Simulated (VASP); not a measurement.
# Mg2C3 (C2/m) in VASP: further runs

Mg2C3 is run at these levels: PBEsol; tasks: single point, relaxation of shape and atoms at fixed volume.

Program: VASP 6.6.1. These are calculated values, not measurements. Logs are shortened: lines on timing, memory, paths and dates and some standing lists are left out, and cuts for length are marked.

## 1. The cell of the first run

Symmetry: C2/m, No. 12, monoclinic system. The conventional cell has a = 4.797 Å, b = 4.655 Å, c = 4.978 Å, α = 90.00°, β = 104.03°, γ = 90.00°. Mg (site symmetry m) has 11 C at 2.23 to 3.44 Å and 9 Mg at 3.01 to 3.34 Å within 3.5 Å. C (site symmetry m) has 1 C at 1.33 Å within 1.8 Å. C (site symmetry 2/m) has 2 C at 1.33 Å within 1.8 Å.

## 2. Single point, PBEsol

INCAR reads:

```
PREC = Accurate
ENCUT = 600
EDIFF = 1E-6
ISMEAR = 0
SIGMA = 0.02
LREAL = False
LASPH = True
NELM = 120
ALGO = Normal
ISIF = 2
LWAVE = False
LCHARG = False
GGA = PS
NBANDS = 24
GGA_COMPAT = False
```

KPOINTS reads:

```
Automatic mesh
0
Gamma
  8 8 6
```

POSCAR reads:

```
Mg2C3
1.0
    2.3985918227     -2.3273951403      0.0029184428
    2.3985918227      2.3273951403      0.0029184428
   -1.2126410335      0.0000000000      4.8284048079
Mg C
2 3
Direct
    0.8092596780      0.8092596780      0.1996336769
    0.1907403220      0.1907403220      0.8003663231
    0.3002581442      0.3002581442      0.2628019550
    0.6997418558      0.6997418558      0.7371980450
    0.5000000000      0.5000000000      0.5000000000
```

Potentials or basis: VASP PAW PBE potentials, release 64 (Mg_sv, C).

Launch:

```console
> cat potpaw_PBE.64/Mg_sv/POTCAR potpaw_PBE.64/C/POTCAR > POTCAR
> mpirun -np 1 vasp_std > vasp.out
```

OUTCAR:

```text
PREC = Accurate
   ENCUT = 600
   EDIFF = 1E-6
   ISMEAR = 0
   LREAL = False
   LASPH = True
   NELM = 120
   ISIF = 2
   GGA = PS

 ion  position               nearest neighbor table
   1  0.809  0.809  0.200-
   2  0.191  0.191  0.800-
   3  0.300  0.300  0.263-   5 1.33
   4  0.700  0.700  0.737-   5 1.33
   5  0.500  0.500  0.500-   3 1.33   4 1.33

  LATTYP: Found a base centered monoclinic cell.
 ALAT       =     4.7971871964
 B/A-ratio  =     0.9703165814
 C/A-ratio  =     1.0377648527
 COS(beta)  =    -0.2424025466

  Lattice vectors:

 A1 = (   2.3985918227,  -2.3273951403,   0.0029184428)
 A2 = (   2.3985918227,   2.3273951403,   0.0029184428)
 A3 = (  -1.2126410335,   0.0000000000,   4.8284048079)

Analysis of symmetry for initial positions (statically):
=====================================================================
 Subroutine PRICEL returns:
 Original cell was already a primitive cell.

 Routine SETGRP: Setting up the symmetry group for a
 base centered monoclinic supercell.

 Subroutine GETGRP returns: Found  4 space group operations
 (whereof  4 operations were pure point group operations)
 out of a pool of  4 trial point group operations.

The static configuration has the point symmetry C_2h.

Analysis of symmetry for dynamics (positions and initial velocities):
=====================================================================
 Subroutine PRICEL returns:
 Original cell was already a primitive cell.

 Routine SETGRP: Setting up the symmetry group for a
 base centered monoclinic supercell.

 Subroutine GETGRP returns: Found  4 space group operations
 (whereof  4 operations were pure point group operations)
 out of a pool of  4 trial point group operations.

The dynamic configuration has the point symmetry C_2h.

 Subroutine INISYM returns: Found  4 space group operations
 (whereof  4 operations are pure point group operations),
 and found     1 'primitive' translations

----------------------------------------------------------------------------------------

                                     Primitive cell

  volume of cell :      53.9253

  direct lattice vectors                    reciprocal lattice vectors
     2.398591823 -2.327395140  0.002918443     0.208391963 -0.214832450  0.052337087
     2.398591823  2.327395140  0.002918443     0.208391963  0.214832450  0.052337087
    -1.212641033  0.000000000  4.828404808    -0.000251918  0.000000000  0.207044470

  length of vectors
     3.342157894  3.342157894  4.978352264     0.303841015  0.303841015  0.207044623

  position of ions in fractional coordinates (direct lattice)
     0.809259678  0.809259678  0.199633677
     0.190740322  0.190740322  0.800366323
     0.300258144  0.300258144  0.262801955
     0.699741856  0.699741856  0.737198045
     0.500000000  0.500000000  0.500000000

  ion indices of the primitive-cell ions
   primitive index   ion index
                 1           1
                 2           2
                 3           3
                 4           4
                 5           5

----------------------------------------------------------------------------------------

 KPOINTS: Automatic mesh

Automatic generation of k-mesh.
 Grid dimensions read from file:
 generate k-points for:    8    8    6

 Generating k-lattice:

  Cartesian coordinates                     Fractional coordinates (reciprocal lattice)
     0.026048995 -0.026854056  0.006542136     0.125000000  0.000000000  0.000000000
     0.026048995  0.026854056  0.006542136     0.000000000  0.125000000  0.000000000
    -0.000041986  0.000000000  0.034507412     0.000000000  0.000000000  0.166666667

  Length of vectors
     0.037980127  0.037980127  0.034507437

  Shift w.r.t. Gamma in fractional coordinates (k-lattice)
     0.000000000  0.000000000  0.000000000

 Subroutine IBZKPT returns following result:
 ===========================================

 Found    114 irreducible k-points:

 Following reciprocal coordinates:
            Coordinates               Weight
  0.000000  0.000000  0.000000      1.000000
  0.125000  0.000000  0.000000      4.000000
  0.250000  0.000000  0.000000      4.000000
  0.375000  0.000000  0.000000      4.000000
  0.500000  0.000000  0.000000      2.000000
  0.125000  0.125000  0.000000      2.000000
[... 16 lines left out ...]
  0.125000  0.000000  0.166667      4.000000
  0.250000  0.000000  0.166667      4.000000
 [... further k-points ...]
   k-points           NKPTS =    114   k-points in BZ     NKDIM =    114   number of bands    NBANDS=     24
   number of dos      NEDOS =    301   number of ions     NIONS =      5
   total plane-waves  NPLWV =  31360
   dimension x,y,z NGX =    28 NGY =   28 NGZ =   40
   dimension x,y,z NGXF=    56 NGYF=   56 NGZF=   80
   ions per type =               2   3
   NGX,Y,Z   is equivalent  to a cutoff of  13.93, 13.93, 13.36 a.u.
   NGXF,Y,Z  is equivalent  to a cutoff of  27.86, 27.86, 26.72 a.u.
[... 62 lines left out ...]
 fundamental gap:      1.6828727448
 Fermi energy:         4.6725165116

 k-point     1 :       0.0000    0.0000    0.0000
  band No.  band energies     occupation
      1     -70.3000      2.00000
      2     -70.2953      2.00000
      3     -37.2970      2.00000
      4     -37.2669      2.00000
      5     -37.2566      2.00000
      6     -37.2421      2.00000
[... 16 lines left out ...]
     23      13.7512      0.00000
     24      14.8468      0.00000

 k-point     2 :       0.1250    0.0000    0.0000
  band No.  band energies     occupation
      1     -70.2998      2.00000
      2     -70.2954      2.00000
      3     -37.2964      2.00000
      4     -37.2681      2.00000
      5     -37.2566      2.00000
      6     -37.2436      2.00000
[... 16 lines left out ...]
     23      13.4064      0.00000
     24      14.9328      0.00000

 k-point     3 :       0.2500    0.0000    0.0000
  band No.  band energies     occupation
      1     -70.2992      2.00000
      2     -70.2957      2.00000
      3     -37.2947      2.00000
      4     -37.2709      2.00000
      5     -37.2568      2.00000
      6     -37.2474      2.00000
[... 16 lines left out ...]
     23      13.3034      0.00000
     24      15.0030      0.00000

 k-point     4 :       0.3750    0.0000    0.0000
  band No.  band energies     occupation
      1     -70.2983      2.00000
      2     -70.2961      2.00000
      3     -37.2931      2.00000
      4     -37.2735      2.00000
      5     -37.2571      2.00000
      6     -37.2515      2.00000
[... 16 lines left out ...]
     23      13.4276      0.00000
     24      14.7406      0.00000

 k-point     5 :       0.5000    0.0000    0.0000
  band No.  band energies     occupation
      1     -70.2977      2.00000
      2     -70.2965      2.00000
      3     -37.2925      2.00000
      4     -37.2744      2.00000
      5     -37.2571      2.00000
      6     -37.2535      2.00000
[... 16 lines left out ...]
     23      13.5974      0.00000
     24      14.3111      0.00000

 k-point     6 :       0.1250    0.1250    0.0000
  band No.  band energies     occupation
      1     -70.2996      2.00000
      2     -70.2954      2.00000
      3     -37.2957      2.00000
      4     -37.2687      2.00000
      5     -37.2551      2.00000
      6     -37.2458      2.00000
[... 16 lines left out ...]
     23      12.8316      0.00000
     24      15.0189      0.00000
[... 379 lines left out ...]
 k-point    21 :       0.5000    0.5000    0.0000
  band No.  band energies     occupation
      1     -70.2966      2.00000
      2     -70.2965      2.00000
      3     -37.2855      2.00000
      4     -37.2768      2.00000
      5     -37.2677      2.00000
      6     -37.2502      2.00000
[... 16 lines left out ...]
     23      15.4595      0.00000
     24      16.8520      0.00000

 k-point    22 :      -0.0000   -0.0000    0.1667
  band No.  band energies     occupation
      1     -70.2999      2.00000
      2     -70.2955      2.00000
      3     -37.2955      2.00000
      4     -37.2689      2.00000
      5     -37.2557      2.00000
      6     -37.2428      2.00000
[... 16 lines left out ...]
     23      13.3598      0.00000
     24      15.1072      0.00000

 k-point    23 :       0.1250    0.0000    0.1667
  band No.  band energies     occupation
      1     -70.2996      2.00000
      2     -70.2957      2.00000
      3     -37.2943      2.00000
      4     -37.2697      2.00000
      5     -37.2559      2.00000
      6     -37.2450      2.00000
[... 16 lines left out ...]
     23      13.4221      0.00000
     24      15.3618      0.00000

 k-point    24 :       0.2500    0.0000    0.1667
  band No.  band energies     occupation
      1     -70.2989      2.00000
      2     -70.2959      2.00000
      3     -37.2927      2.00000
      4     -37.2725      2.00000
      5     -37.2559      2.00000
      6     -37.2488      2.00000
[... 16 lines left out ...]
     23      13.9921      0.00000
     24      14.7809      0.00000

 [... further k-points ...]
[... 5 lines left out ...]
  --------------------------------------------------------------------------------------
  -------------------------------------------------------------------------------------
  Total       -0.0472426     -0.0677686      0.0085197      0.0000000      0.0000000      0.0472053
  in kB       -1.4036271     -2.0134752      0.2531291      0.0000000      0.0000000      1.4025169
  external PRESSURE =      -1.0546577 kB  Pullay stress =       0.0000000 kB

 VOLUME and BASIS-vectors are now :
 -----------------------------------------------------------------------------
  energy-cutoff  :      600.00
  volume of cell :       53.93
      direct lattice vectors                 reciprocal lattice vectors
     2.398591823 -2.327395140  0.002918443     0.208391963 -0.214832450  0.052337087
     2.398591823  2.327395140  0.002918443     0.208391963  0.214832450  0.052337087
    -1.212641033  0.000000000  4.828404808    -0.000251918  0.000000000  0.207044470

 POSITION                                       TOTAL-FORCE (eV/Angst)
 -----------------------------------------------------------------------------------
      3.64008      0.00000      0.96864        -0.000119     -0.000000      0.001872
     -0.05554      0.00000      3.86561         0.000119     -0.000000     -0.001872
      1.12171      0.00000      1.27067        -0.026153     -0.000000     -0.041031
      2.46283      0.00000      3.56357         0.026153     -0.000000      0.041031
      1.79227      0.00000      2.41712         0.000000      0.000000     -0.000000
 -----------------------------------------------------------------------------------
    total drift:                                0.000000      0.000000     -0.000000

  FREE ENERGIE OF THE ION-ELECTRON SYSTEM (eV)
  ---------------------------------------------------
  free  energy   TOTEN  =       -31.3651493118 eV

  energy  without entropy=      -31.3651493118  energy(sigma->0) =      -31.36514931
```

It took 99 s on 1 thread of Intel Xeon Platinum 8488C (Sapphire Rapids), shared host; peak memory 0.27 GiB.

Results:

| Quantity | Value |
| --- | --- |
| Free energy | -31.3651 eV |
| Pressure | -0.1 GPa |
| Largest force | 0.049 eV/Å |
| Band gap on the k mesh | 1.68 eV (least direct gap 2.40 eV) |

Forces in eV/Å, atoms in the order of the input:
```
Mg   0.000  0.000  0.002
Mg   0.000  0.000 -0.002
C   -0.026  0.000 -0.041
C    0.026  0.000  0.041
C    0.000  0.000  0.000
```

Levels at points of the mesh, in eV from the valence-band top:
```
           k point  band 12  band 13  band 14  band 15  band 16  band 17  band 18  band 19  band 20  band 21
(0.00, 0.00, 0.00)    -4.12    -3.36    -2.94    -1.49    -0.71     3.47     3.56     4.07     7.56     7.63
(0.50, 0.00, 0.00)    -5.15    -4.78    -3.18    -3.17    -0.15     2.95     4.64     6.27     6.70     7.89
(0.50, 0.50, 0.00)    -5.86    -5.40    -3.73    -2.40    -1.19     1.68     2.02     3.14     5.52     9.68
(0.00, 0.00, 0.50)    -4.28    -3.79    -3.54    -0.97     0.00     3.15     3.43     4.18     5.75     7.36
(0.50, 0.00, 0.50)    -6.41    -4.07    -3.13    -1.29    -0.24     2.16     3.84     5.80     6.67     7.29
(0.50, 0.50, 0.50)    -5.95    -5.13    -3.93    -2.98    -2.08     2.07     3.52     5.53     6.60     7.67
```

Caveat: the cutoff is under 1.25 times the usual one of these potentials, so pressure, stress and relaxed cells hold a basis-set (Pulay) error; the PAW data sets were made with another functional, which shifts forces and pressure a little.

## 3. Single point, PBEsol

INCAR, as its differences from that of step 2:

```diff
@@ -1,3 +1,3 @@
 PREC = Accurate
-ENCUT = 600
+ENCUT = 750
 EDIFF = 1E-6
```

KPOINTS is that of step 2.

POSCAR is that of step 2.

Potentials or basis: VASP PAW PBE potentials, release 64 (Mg_sv, C).

Launch:

```console
> cat potpaw_PBE.64/Mg_sv/POTCAR potpaw_PBE.64/C/POTCAR > POTCAR
> mpirun -np 1 vasp_std > vasp.out
```

Run time: 2.7 min. Hardware: 1 thread of AMD EPYC 9R45 (Zen 5), shared host; peak memory 0.3 GiB.

The run converged. Its results:

- Free energy: -31.3535 eV
- Pressure: -0.4 GPa
- Largest force: 0.039 eV/Å
- Band gap on the k mesh: 1.68 eV (least direct gap 2.40 eV)

Forces in eV/Å, atoms in the order of the input:
```
Mg   0.002  0.000  0.000
Mg  -0.002  0.000  0.000
C   -0.020  0.000 -0.033
C    0.020  0.000  0.033
C    0.000  0.000  0.000
```

Stress tensor (GPa, compression positive):
```
-0.39  0.00  0.11
 0.00 -0.45  0.00
 0.11  0.00 -0.24
```

Levels at points of the mesh, in eV from the valence-band top:
```tsv
k point	band 13	band 14	band 15	band 16	band 17	band 18	band 19	band 20
(0.00, 0.00, 0.00)	-3.36	-2.94	-1.49	-0.71	3.47	3.55	4.07	7.56
(0.50, 0.00, 0.00)	-4.78	-3.18	-3.17	-0.15	2.95	4.64	6.28	6.70
(0.50, 0.50, 0.00)	-5.40	-3.73	-2.40	-1.19	1.68	2.02	3.13	5.51
(0.00, 0.00, 0.50)	-3.79	-3.54	-0.97	0.00	3.15	3.43	4.17	5.75
(0.50, 0.00, 0.50)	-4.07	-3.13	-1.30	-0.24	2.16	3.84	5.80	6.67
(0.50, 0.50, 0.50)	-5.13	-3.94	-2.98	-2.08	2.07	3.51	5.53	6.59
```

Caveat: the PAW data sets were made with another functional, which shifts forces and pressure a little. Expect the measured gap to be larger: semilocal functionals such as PBEsol lack the derivative discontinuity.

## 4. Relaxation of shape and atoms at fixed volume, PBEsol (11.43 Å³/atom)

This run uses another cell than the first one, of 11.43 Å³/atom.

INCAR reads:

```
SYSTEM = Mg2C3
PREC = Accurate
ENCUT = 600
EDIFF = 1E-6
ISMEAR = 0
SIGMA = 0.02
LREAL = .FALSE.
LASPH = .TRUE.
NELM = 100
ALGO = Normal
ISIF = 4
LWAVE = .FALSE.
LCHARG = .FALSE.
GGA = PS
IBRION = 2
NSW = 50
EDIFFG = -0.01
```

KPOINTS reads:

```
regular mesh
0
G
  8 8 6
  0 0 0
```

POSCAR reads:

```
Mg2C3
1.0
    2.4454309682     -2.3764840765     -0.0036450693
    2.4454309682      2.3764840765     -0.0036450693
   -1.2496448048      0.0000000000      4.9197478615
Mg C
2 3
Direct
    0.8096089920      0.8096089920      0.1985392608
    0.1903910080      0.1903910080      0.8014607392
    0.3014661646      0.3014661646      0.2634723852
    0.6985338354      0.6985338354      0.7365276148
    0.5000000000      0.5000000000      0.5000000000
```

Potentials or basis: VASP PAW PBE potentials, release 64 (Mg, C).

Launch:

```console
> cat potpaw_PBE.64/Mg/POTCAR potpaw_PBE.64/C/POTCAR > POTCAR
> mpirun -np 1 vasp_std > vasp.out
```

Run time: 5.2 min. Hardware: 1 thread of Intel Xeon Platinum 8488C (Sapphire Rapids), shared host; peak memory 0.25 GiB.

It converged, with:

* Free energy: -31.2848 eV
* Energy gained by relaxing: 1.0 meV/atom
* Ionic steps: 20
* Pressure after relaxing: -6.0 GPa
* Largest force after relaxing: 0.004 eV/Å
* Band gap on the k mesh: 1.57 eV (least direct gap 2.21 eV)

Forces in eV/Å, atoms in the order of the input:
```
Mg  -0.004  0.000 -0.002
Mg   0.004  0.000  0.002
C   -0.002  0.000 -0.001
C    0.002  0.000  0.001
C    0.000  0.000  0.000
```

The path:
```csv
step,energy change (eV),largest force (eV/Å),pressure (GPa),volume (Å³)
1,0.0000,0.4438,-7.06,57.16
2,0.0368,1.5997,-3.02,57.16
3,-0.0042,0.0529,-6.15,57.16
4,-0.0042,0.0531,-6.12,57.16
5,-0.0045,0.0368,-6.10,57.16
6,-0.0047,0.0124,-6.05,57.16
7,-0.0048,0.0226,-6.08,57.16
8,-0.0048,0.0421,-6.12,57.16
9,-0.0048,0.0300,-6.08,57.16
10,-0.0049,0.0237,-6.01,57.16
11,-0.0049,0.0210,-6.03,57.16
12,-0.0049,0.0197,-6.02,57.16
13,-0.0049,0.0178,-6.03,57.16
14,-0.0049,0.0137,-6.03,57.16
15,-0.0050,0.0109,-6.03,57.16
16,-0.0050,0.0129,-6.03,57.16
17,-0.0050,0.0119,-6.00,57.16
18,-0.0050,0.0203,-5.98,57.16
19,-0.0050,0.0164,-5.99,57.16
20,-0.0050,0.0043,-6.01,57.16
```

Final structure:
```xyz
5
Lattice="2.4394 -2.3788 -0.0148 2.4394 2.3788 -0.0148 -1.2690 0.0000 4.9329" Properties=species:S:1:pos:R:3 pbc="T T T"
Mg    3.7034    0.0000    0.9448
Mg   -0.0935    0.0000    3.9585
C     1.1482    0.0000    1.2885
C     2.4617    0.0000    3.6147
C     1.8049    0.0000    2.4516
```

Levels at points of the mesh, in eV from the valence-band top:
| k point | band 5 | band 6 | band 7 | band 8 | band 9 | band 10 | band 11 | band 12 |
| --- | --- | --- | --- | --- | --- | --- | --- | --- |
| (0.00, 0.00, 0.00) | -3.41 | -3.02 | -1.45 | -0.70 | 2.88 | 3.35 | 4.08 | 7.00 |
| (0.50, 0.00, 0.00) | -4.74 | -3.24 | -3.15 | -0.15 | 2.98 | 4.38 | 5.81 | 6.13 |
| (0.50, 0.50, 0.00) | -5.35 | -3.76 | -2.44 | -1.21 | 1.57 | 1.71 | 2.93 | 5.35 |
| (0.00, 0.00, 0.50) | -3.83 | -3.58 | -0.98 | 0.00 | 3.10 | 3.43 | 3.55 | 5.56 |
| (0.50, 0.00, 0.50) | -4.08 | -3.20 | -1.39 | -0.24 | 1.98 | 3.81 | 5.41 | 6.16 |
| (0.50, 0.50, 0.50) | -5.11 | -3.95 | -2.94 | -2.04 | 1.91 | 3.05 | 5.31 | 5.97 |

Caveat: the PAW data sets were made with another functional, which shifts forces and pressure a little. A k mesh can miss the band edges.

## 5. Overview

```tsv
task	potentials or basis	cell	cutoff (eV)	mended	gap on the mesh (eV)	pressure (GPa)	largest force (eV/Å)
single point	VASP PAW PBE potentials, release 64 (Mg_sv, C)	a = 3.342, b = 3.342, c = 4.978 Å, angles 100.0, 100.0, 88.3°, 5 atoms, atomic positions A	600	-	1.68	-0.1	0.05
single point	VASP PAW PBE potentials, release 64 (Mg_sv, C)	a = 3.342, b = 3.342, c = 4.978 Å, angles 100.0, 100.0, 88.3°, 5 atoms, atomic positions A	750	yes	1.68	-0.4	0.04
relaxation of shape and atoms at fixed volume	VASP PAW PBE potentials, release 64 (Mg, C)	relaxed from a = 3.410, b = 3.410, c = 5.076 Å, angles 100.2, 100.2, 88.4°, 5 atoms, atomic positions B	600	-	1.57	-6.0	-
```

Alike in all rows: level PBEsol; no spin polarisation; k mesh 8 × 8 × 6; smearing gaussian 0.02 eV.

Caveats: the PAW data sets were made with another functional, which shifts forces and pressure a little; the cutoff is under 1.25 times the usual one of these potentials, so pressure, stress and relaxed cells hold a basis-set (Pulay) error (at least some runs).

Absolute energies hang on the potentials; compare differences alone.

Checking the settings:

A setting needs another look in one of the VASP runs behind these results (Mg2C3, PBEsol, 8×8×6 mesh, Mg_sv). ENCUT = 600 eV leaves little margin over the default cutoff (ENMAX) of the Mg_sv potential. An incomplete basis shows most in the stress, where it acts as a false pressure (Pulay stress), and so also in a relaxed cell. The usual choice for stresses is about 1.3 times the largest ENMAX.

The run was repeated with this line in the INCAR, all else as before:

```
ENCUT = 650
```

|  | first run | second run |
| --- | --- | --- |
| pressure (GPa) | -0.11 | -0.36 |
| gap on the k mesh (eV) | 1.68 | 1.68 |
| largest force on an atom (eV/Å) | 0.049 | 0.047 |

With the change the pressure falls by 0.25 GPa. As far as this setting goes, the second run's values are the better ones. The other settings and the input cell are as before, and weren't tested.

Both runs used VASP 6.6.1, the later one in a build with local bug fixes that don't change this comparison. The second took 76 s on one core of an Intel Xeon 6975P-C, on a shared host.
